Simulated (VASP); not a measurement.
Crystal: Si2Ge3.

```
CELL_PARAMETERS angstrom
2.75621 0.00000 0.00000
-1.37811 2.38695 0.00000
0.00000 0.00000 13.64328
ATOMIC_POSITIONS crystal
Si 0.00000 0.00000 0.90437
Si 0.00000 0.00000 0.09563
Ge 0.00000 0.00000 0.29360
Ge 0.00000 0.00000 0.50000
Ge 0.00000 0.00000 0.70640
```

- Program: VASP 6.6.1
- Task: relaxation of cell and atoms
- Functional: PBE
- Potentials or basis: VASP PAW PBE potentials, release 64 (Si, Ge_d)
- Cutoff: 600 eV
- k mesh: 18 × 18 × 4
- Occupations: gaussian, width 0.1 eV
- Spin: no spin polarisation

At the start: pressure -1.0 GPa; volume 17.95 Å³/atom.

Question: Where does the relaxation end?

Answer: Over 14 steps the energy falls by 29.9 meV/atom and the volume is 17.69 Å³/atom (-1.4 %); space group P6/mmm (No. 191, to 0.1 Å) before and after.

Step by step:
```tsv
step	energy change (eV)	largest force (eV/Å)	pressure (GPa)	volume (Å³)
1	0.0000	0.1739	-0.96	89.76
2	-0.1449	0.1153	-0.05	88.27
3	-0.1452	0.1144	-0.04	88.19
4	-0.1452	0.1149	-0.05	88.22
5	-0.1469	0.0961	0.11	88.16
6	-0.1489	0.0570	0.18	88.00
7	-0.1497	0.0063	0.05	88.38
8	-0.1497	0.0072	0.10	88.37
9	-0.1496	0.0062	-0.17	88.61
10	-0.1497	0.0033	0.05	88.43
11	-0.1497	0.0028	-0.21	88.49
12	-0.1497	0.0026	0.11	88.45
13	-0.1497	0.0029	-0.15	88.47
14	-0.1497	0.0021	0.01	88.46
```

Final structure:
```
CELL_PARAMETERS angstrom
2.80055 0.00000 0.00000
-1.40028 2.42535 0.00000
0.00000 0.00000 13.02341
ATOMIC_POSITIONS crystal
Si 0.00000 0.00000 0.90615
Si 0.00000 0.00000 0.09385
Ge 0.00000 0.00000 0.29086
Ge 0.00000 0.00000 0.50000
Ge 0.00000 0.00000 0.70914
```

Caveat: the highest band isn't always empty, so the run may have too few bands.

The PBE cell relaxation behind this (5 atoms in its input) took 37 min of wall time on one MPI rank of Intel Xeon Platinum 8259CL (Skylake/Cascade Lake). The command was `mpirun -np 1 vasp_std > vasp.out`. The host was shared with other jobs, which can slow a run.

Checking the settings:

There is a warning in the output of the VASP run above:

```
Your highest band is occupied at some k-points! Unless you are
performing a calculation for an insulator or semiconductor, without
unoccupied bands, you have included TOO FEW BANDS!! Please increase
the parameter NBANDS in file INCAR to ensure that the highest band
is unoccupied at all k-points. It is always recommended to include
a few unoccupied bands to accelerate the convergence of
molecular-dynamics runs (even for insulators or semiconductors),
since the presence of unoccupied bands improves wavefunction
prediction and helps to suppress 'band-crossings'.
```

With 30 bands the highest one wasn't always empty. A run without an empty band can't tell whether further states should be occupied, and if they should, its results are off.

So the calculation was run again with this line in the INCAR, and nothing else changed:

```
NBANDS = 42
```

The warning no longer appears.

|  | first run | second run |
| --- | --- | --- |
| relaxed volume per atom (Å³) | 17.69 | 17.68 |
| relaxed length of the first cell vector (Å) | 2.801 | 2.800 |
| relaxed length of the third cell vector (Å) | 13.023 | 13.021 |

Here the values hardly move, which could only be known by checking.

Both runs used VASP 6.6.1, the later one in a build with local bug fixes. The second took 38 min on one core of an Intel Xeon 6975P-C, on a shared host.
